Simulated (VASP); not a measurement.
# Cd (Im-3m) in VASP: a series of runs

Aim: see how the results for Cd move with the level of theory and the settings. Levels: TPSS+D3, PBE+D2. Tasks: optical spectrum, band structure.

Program: VASP 6.6.1. These are calculated values, not measurements. Logs are shortened: lines on timing, memory, paths and dates and some standing lists are left out, and cuts for length are marked.

### 1 The structure

It takes space group Im-3m (No. 229, cubic). The conventional cell has a = 3.569 Å, b = 3.569 Å, c = 3.569 Å, α = 90.00°, β = 90.00°, γ = 90.00°. Cd (site symmetry m-3m) is surrounded by 8 Cd at 3.09 Å.

This isn't the form of Cd at room conditions, which is hcp.

### 2 Optical spectrum, TPSS+D3 (cell strained at random at fixed volume)

INCAR

```
ALGO = Normal
CSHIFT = 0.05
EDIFF = 1E-7
ENCUT = 520
ISIF = 2
ISMEAR = 1
IVDW = 11
LASPH = T
LCHARG = F
LMIXTAU = T
LOPTICS = T
LREAL = F
LWAVE = F
METAGGA = TPSS
NBANDS = 30
NEDOS = 1000
NELM = 80
PREC = Accurate
SIGMA = 0.1
```

KPOINTS

```
k-points
0
Gamma
  10 10 10
```

POSCAR

```
Cd
1.0
   -1.8218860000      1.8458430000      1.7343010000
    1.7851110000     -1.8297980000      1.6814810000
    1.8285940000      1.8365060000     -1.7182560000
Cd
1
Direct
    0.0000000000      0.0000000000      0.0000000000
```

Potentials or basis: VASP PAW PBE potentials, release 64 (Cd).

On the command line:

```bash
cat potpaw_PBE.64/Cd/POTCAR > POTCAR
mpirun -np 1 vasp_std > vasp.out
```

OUTCAR:

```text
EDIFF = 1E-7
   ENCUT = 520
   ISIF = 2
   ISMEAR = 1
   IVDW = 11
   LASPH = T
   LREAL = F
   METAGGA = TPSS
   NELM = 80
   PREC = Accurate
 IVDW          = 11

 ion  position               nearest neighbor table
   1  0.000  0.000  0.000-

  LATTYP: Found a triclinic cell.
 ALAT       =     3.0861229815
 B/A-ratio  =     1.1932091132
 C/A-ratio  =     1.1710156606
 COS(alpha) =     0.0036333531
 COS(beta)  =     0.5760910317
 COS(gamma) =     0.6037319018

  Lattice vectors:

 A1 = (  -1.7918190000,  -1.8525510000,  -1.6975260000)
 A2 = (  -0.0067080000,  -3.6823490000,  -0.0160450000)
 A3 = (  -3.6137050000,  -0.0067080000,   0.0367750000)

Analysis of symmetry for initial positions (statically):
=====================================================================
 Subroutine PRICEL returns:
 Original cell was already a primitive cell.

 Routine SETGRP: Setting up the symmetry group for a
 triclinic supercell.

 Subroutine GETGRP returns: Found  2 space group operations
 (whereof  2 operations were pure point group operations)
 out of a pool of  2 trial point group operations.

The static configuration has the point symmetry S_2 .

Analysis of symmetry for dynamics (positions and initial velocities):
=====================================================================
 Subroutine PRICEL returns:
 Original cell was already a primitive cell.
[... 678 lines left out ...]
  --------------------------------------------------------------------------------------
  -------------------------------------------------------------------------------------
  Total      -0.48451    -0.29543    -0.60099    -0.00656    -0.06151     0.03635
  in kB     -34.16129   -20.82973   -42.37414    -0.46233    -4.33704     2.56316
  external pressure =      -32.46 kB  Pullay stress =        0.00 kB

 VOLUME and BASIS-vectors are now :
 -----------------------------------------------------------------------------
  energy-cutoff  :      520.00
  volume of cell :       22.72
      direct lattice vectors                 reciprocal lattice vectors
    -1.821886000  1.845843000  1.734301000     0.002464887  0.270291082  0.291515625
     1.785111000 -1.829798000  1.681481000     0.279737647 -0.001798377  0.295778890
     1.828594000  1.836506000 -1.718256000     0.276238461  0.271055162  0.001700808

 POSITION                                       TOTAL-FORCE (eV/Angst)
 -----------------------------------------------------------------------------------
      0.00000      0.00000      0.00000         0.000000      0.000000      0.000000
 -----------------------------------------------------------------------------------
    total drift:                               -0.000000      0.000000     -0.000000

  FREE ENERGIE OF THE ION-ELECTRON SYSTEM (eV)
  ---------------------------------------------------
  free  energy   TOTEN  =        -9.4227798776 eV

  energy  without entropy=       -9.4229961776  energy(sigma->0) =       -9.42285198

 electrical conductivity sigma (Mega S m-1) (frequency dependency in vasprun.xml)
  --------------------------------------------------------------------------------------
       0.173      -0.038       0.046
      -0.038       0.176      -0.010
       0.046      -0.010       0.080

  frequency dependent IMAGINARY DIELECTRIC FUNCTION (independent particle, no local field effects) density-density
     E(ev)      X         Y         Z        XY        YZ        ZX
  --------------------------------------------------------------------------------------------------------------
     0.00000     0.00000     0.00000     0.00000    -0.00000    -0.00000    -0.00000
     0.81157    72.46227     0.32728   106.81729    -3.52999    -2.73448    75.35650
     1.62315     0.12507     0.61168     0.21679     0.09756    -0.14368     0.04845
     2.43472     3.01363     2.06689     1.29741     0.98094     0.12711     0.71051
     3.24629     0.77173     0.51703     2.36004    -0.06782    -0.24997     0.92998
     4.05787     0.01331     0.06128     0.09445     0.00264     0.02050     0.00913
[... 92 lines left out ...]
    79.53421     0.00000     0.00000     0.00000     0.00000     0.00000    -0.00000
    80.34579     0.00000     0.00000     0.00000     0.00000     0.00000    -0.00000

  frequency dependent      REAL DIELECTRIC FUNCTION (independent particle, no local field effects) density-density
     E(ev)        X           Y           Z          XY          YZ          ZX
  --------------------------------------------------------------------------------------------------------------
     0.00000   -55.72203   -59.72078    26.99570    72.28073    -1.38641     5.69530
     0.81157   -13.30217     2.47812   -10.41810    -3.07778    -0.78267    -6.44543
     1.62315    -1.05980     1.90668    -4.64497    -0.45607     0.38332    -3.52093
     2.43472     1.06327     2.16092     0.03254    -0.24099     0.32959    -1.20448
     3.24629    -0.04835     0.53142    -0.68931    -0.16027    -0.02606    -0.59862
     4.05787     0.99305     1.33875     0.38075    -0.09381     0.04801    -0.49528
[... 92 lines left out ...]
    79.53421     0.87240     0.87328     0.87320    -0.00009     0.00019    -0.00111
    80.34579     0.87652     0.87738     0.87726    -0.00009     0.00019    -0.00109

  frequency dependent IMAGINARY DIELECTRIC FUNCTION (independent particle, no local field effects) current-current
     E(ev)      X         Y         Z        XY        YZ        ZX
  --------------------------------------------------------------------------------------------------------------
     0.00000  -203.30009  -213.99287    -0.92343    72.05083    -2.90937     6.42188
     0.81157    68.44332     0.38083   101.97907    -1.91013    -2.08344    51.23839
     1.62315     0.12622     0.60177     0.21760     0.05383    -0.10167     0.12100
     2.43472     3.04316     2.07566     1.30100     0.54396     0.01446     0.47362
     3.24629     0.77076     0.51720     2.36366    -0.02591    -0.15338     0.56974
     4.05787     0.01260     0.06007     0.09278    -0.00460     0.00843     0.01924
[... 92 lines left out ...]
    79.53421    -0.00000    -0.00000    -0.00000    -0.00000    -0.00000     0.00000
    80.34579    -0.00000    -0.00000    -0.00000    -0.00000    -0.00000     0.00000

  frequency dependent      REAL DIELECTRIC FUNCTION (independent particle, no local field effects) current-current
     E(ev)        X           Y           Z          XY          YZ          ZX
  --------------------------------------------------------------------------------------------------------------
     0.00000    84.58619    84.63935    27.17940   -32.30177    -4.05730     9.80995
     0.81157   -21.49977     2.02032   -22.17624    -2.27511    -0.52910   -14.48457
     1.62315    -1.16471     1.78824    -4.66646    -0.34039     0.39442    -3.53208
     2.43472     0.91002     2.04166    -0.01670    -0.22078     0.32729    -1.22934
     3.24629    -0.09332     0.49480    -0.75275    -0.12847    -0.01949    -0.62310
     4.05787     0.97890     1.32414     0.38041    -0.07442     0.04789    -0.49514
[... 92 lines left out ...]
    79.53421     0.87237     0.87325     0.87321    -0.00004     0.00019    -0.00110
    80.34579     0.87649     0.87735     0.87727    -0.00004     0.00019    -0.00109
```

OSZICAR:

```text
N       E                     dE             d eps       ncg     rms          rms(c)
DAV:   1     0.121565656613E+03    0.12157E+03   -0.56753E+03 31206   0.454E+02
DAV:   2    -0.162663365535E+01   -0.12319E+03   -0.10836E+03 36014   0.170E+02
DAV:   3    -0.101173846621E+02   -0.84908E+01   -0.84139E+01 41490   0.475E+01
DAV:   4    -0.101694903280E+02   -0.52106E-01   -0.52076E-01 42034   0.407E+00
DAV:   5    -0.101697084326E+02   -0.21810E-03   -0.21805E-03 40542   0.276E-01    0.305E+00
DAV:   6    -0.887601628429E+01    0.12937E+01   -0.54784E+00 30420   0.132E+01    0.284E+00
DAV:   7    -0.848214552254E+01    0.39387E+00   -0.32512E-01 31872   0.314E+00    0.228E+00
DAV:   8    -0.861365325175E+01   -0.13151E+00   -0.47952E-01 33692   0.422E+00    0.105E+00
DAV:   9    -0.896355222089E+01   -0.34990E+00   -0.17535E-01 35092   0.242E+00    0.348E-01
DAV:  10    -0.897835906310E+01   -0.14807E-01   -0.45204E-03 35326   0.297E-01    0.339E-01
DAV:  11    -0.897812805779E+01    0.23101E-03   -0.36391E-05 37000   0.364E-02    0.285E-01
DAV:  12    -0.897799694760E+01    0.13111E-03   -0.13876E-03 37348   0.240E-01    0.603E-02
DAV:  13    -0.897804692373E+01   -0.49976E-04   -0.19792E-04 34182   0.670E-02    0.775E-03
DAV:  14    -0.897809800947E+01   -0.51086E-04   -0.17271E-05 34874   0.159E-02    0.927E-03
DAV:  15    -0.897809852958E+01   -0.52011E-06   -0.18429E-06 36118   0.686E-03    0.688E-04
DAV:  16    -0.897809859279E+01   -0.63216E-07   -0.10804E-07 35988   0.139E-03
   1 F= -.94227799E+01 E0= -.94228520E+01  d E =0.216300E-03
 imaginary and real dielectric function
```

stdout:

```text
POSCAR found type information on POSCAR Cd
 POSCAR found :  1 types and       1 ions
 scaLAPACK will be used
 -----------------------------------------------------------------------------
|                                                                             |
[... 28 lines left out ...]
|     results when the Kramers-Kronig relation is used for systems with       |
|     spin-orbit interactions.                                                |
|     Please increase CSHIFT in the INCAR file.                               |
|                                                                             |
 -----------------------------------------------------------------------------
```

It took 7.2 min on 1 thread of Intel Xeon 6975P-C (Granite Rapids), shared host; peak memory 0.51 GiB.

Results:

```
Free energy                : -9.4228 eV
Pressure                   : -3.2 GPa
Band gap on the k mesh     : none (metal or under the smearing width)
Dispersion energy per atom : -0.445 eV
```

Levels at points of the mesh, in eV from the Fermi level:
| k point | band 4 | band 5 | band 6 | band 7 | band 8 | band 9 |
| --- | --- | --- | --- | --- | --- | --- |
| (0.00, 0.00, 0.00) | -8.71 | -8.58 | -8.56 | 14.39 | 14.56 | 15.66 |
| (0.50, 0.00, 0.00) | -8.51 | -8.23 | -2.01 | -0.90 | 8.99 | 9.81 |
| (0.00, 0.50, 0.00) | -8.53 | -8.18 | -1.79 | -0.46 | 8.56 | 9.19 |
| (0.50, 0.50, 0.00) | -8.64 | -8.23 | -2.21 | -1.29 | 10.05 | 10.70 |
| (0.00, 0.00, 0.50) | -8.63 | -8.23 | -2.24 | -1.36 | 9.96 | 10.89 |
| (0.50, 0.00, 0.50) | -8.50 | -8.23 | -1.98 | -0.86 | 8.85 | 9.44 |
| (0.00, 0.50, 0.50) | -8.53 | -8.21 | -1.93 | -0.73 | 8.92 | 9.65 |
| (0.50, 0.50, 0.50) | -8.33 | -8.26 | 2.70 | 3.13 | 4.54 | 5.26 |

Dielectric function (mean over the directions given):
| energy (eV) | real part | imaginary part |
| --- | --- | --- |
| 0.32 | 32.51 | 44.88 |
| 0.81 | -7.08 | 59.87 |
| 1.30 | -5.30 | 0.00 |
| 1.79 | -0.26 | 0.24 |
| 2.27 | 1.24 | 1.92 |
| 2.84 | -0.05 | 1.99 |
| 3.33 | -0.09 | 0.81 |
| 3.81 | 0.64 | 0.06 |
| 4.30 | 1.10 | 0.11 |
| 4.79 | 1.30 | 0.27 |
| 5.36 | 1.27 | 0.34 |
| 5.84 | 1.39 | 0.10 |
| 6.33 | 1.49 | 0.08 |
| 6.82 | 1.66 | 0.06 |
| 7.30 | 1.82 | 0.10 |
| 7.87 | 1.92 | 0.10 |
| 8.36 | 2.28 | 0.14 |
| 8.85 | 2.12 | 0.73 |
| 9.33 | 2.35 | 0.54 |
| 9.82 | 1.86 | 1.29 |
| 10.39 | 1.77 | 0.90 |
| 10.88 | 1.40 | 0.78 |
| 11.36 | 1.57 | 0.94 |
| 11.85 | 1.58 | 0.77 |
| 12.34 | 1.40 | 1.39 |
| 12.90 | 1.28 | 0.78 |
| 13.39 | 1.32 | 0.86 |
| 13.88 | 1.22 | 0.59 |
| 14.36 | 1.41 | 0.55 |
| 14.85 | 1.36 | 0.80 |
| 15.42 | 1.38 | 0.65 |
| 15.91 | 1.21 | 0.71 |
| 16.39 | 1.33 | 0.58 |
| 16.88 | 1.29 | 0.46 |
| 17.37 | 1.47 | 0.88 |
| 17.94 | 1.24 | 0.88 |
| 18.42 | 1.17 | 0.79 |
| 18.91 | 1.04 | 0.86 |
| 19.40 | 0.93 | 0.68 |
| 19.96 | 0.86 | 0.70 |

Caveat: spectra need much finer meshes, so this one isn't converged; independent-particle spectra lack excitons; the intraband (Drude) part of a metal's response may be missing; the PAW data sets were made with another functional, which shifts forces and pressure a little; pairwise dispersion overbinds metals, which lowers pressure and volume.

### 3 Band structure, PBE+D2

INCAR

```
SYSTEM = Cd
ALGO = Fast
EDIFF = 1E-6
ENCUT = 500
GGA = PE
ISIF = 2
ISMEAR = 1
IVDW = 1
LASPH = .True.
LCHARG = .False.
LREAL = .False.
LWAVE = .False.
NELM = 100
PREC = Accurate
SIGMA = 0.2
```

KPOINTS

```
k-points
0
Gamma
  10 10 10
  0 0 0
```

POSCAR

```
Cd
1.0
   -1.7843220000      1.7843220000      1.7843220000
    1.7843220000     -1.7843220000      1.7843220000
    1.7843220000      1.7843220000     -1.7843220000
Cd
1
Cartesian
    0.0000000000      0.0000000000      0.0000000000
```

KPOINTS_OPT

```
path GHNGPH,PN
20
line-mode
reciprocal
 0.0000000000  0.0000000000  0.0000000000  G
 0.5000000000 -0.5000000000  0.5000000000  H

 0.5000000000 -0.5000000000  0.5000000000  H
 0.0000000000  0.0000000000  0.5000000000  N

 0.0000000000  0.0000000000  0.5000000000  N
 0.0000000000  0.0000000000  0.0000000000  G

 0.0000000000  0.0000000000  0.0000000000  G
 0.2500000000  0.2500000000  0.2500000000  P

 0.2500000000  0.2500000000  0.2500000000  P
 0.5000000000 -0.5000000000  0.5000000000  H

 0.2500000000  0.2500000000  0.2500000000  P
 0.0000000000  0.0000000000  0.5000000000  N
```

Potentials or basis: VASP PAW PBE potentials, release 64 (Cd).

On the command line:

```bash
cat potpaw_PBE.64/Cd/POTCAR > POTCAR
mpirun -np 1 vasp_std > vasp.out
```

It took 8.7 s on 1 thread of Intel Xeon 6975P-C (Granite Rapids), shared host; peak memory 0.14 GiB.

The run converged. Its results:

```yaml
Free_energy: -1.3322 eV
Pressure: 1.3 GPa
Band_gap_along_the_path: none (metal or under the smearing width)
Dispersion_energy_per_atom: -0.640 eV
```

Levels at the corners of the path, in eV from the Fermi level:
```
point  band 4  band 5  band 6  band 7  band 8  band 9
    Γ   -8.71   -8.71   -8.69   15.20   15.20   15.21
    H   -8.40   -8.40    3.27    3.27    3.27    5.34
    H   -8.40   -8.40    3.27    3.27    3.27    5.34
    N   -8.69   -8.31   -2.13   -1.11    9.03    9.76
    N   -8.69   -8.31   -2.13   -1.11    9.03    9.76
    Γ   -8.71   -8.71   -8.69   15.20   15.20   15.21
    Γ   -8.71   -8.71   -8.69   15.20   15.20   15.21
    P   -8.68   -8.68    0.79    2.10    2.10    2.10
    P   -8.68   -8.68    0.79    2.10    2.10    2.10
    H   -8.40   -8.40    3.27    3.27    3.27    5.34
    P   -8.68   -8.68    0.79    2.10    2.10    2.10
    N   -8.69   -8.31   -2.13   -1.11    9.03    9.76
```

Caveat: atom-pairwise D2, TS and ULG terms overbind metals; pairwise dispersion overbinds metals, which lowers pressure and volume.

A closer look at the VASP input:

There is a warning in the output of one of the VASP runs behind these results (Cd, TPSS+D3, 10×10×10 mesh):

```
You are using a small complex shift. This can yield unreliable
results when the Kramers-Kronig relation is used for systems with
spin-orbit interactions.
Please increase CSHIFT in the INCAR file.
```

CSHIFT = 0.05 is the broadening in the Kramers–Kronig transform that gives the real part of the dielectric function. A very small value can make that transform unreliable, so it is worth a check.

So the calculation was run again with this line in the INCAR, and nothing else changed:

```
CSHIFT = 0.1
```

The warning no longer appears.

|  | first run | second run |
| --- | --- | --- |
| real part of the dielectric function at zero frequency, mean of the diagonal | -29.48 | -8.89 |

With the change the real part at zero frequency rises by 20.59 (70 %). So the real part above depends on the broadening, and shouldn't be read too closely.

Both runs used VASP 6.6.1, the later one in a build with local bug fixes that don't change this comparison. The second took 9.0 min on one core of an Intel Xeon 6975P-C, on a shared host.
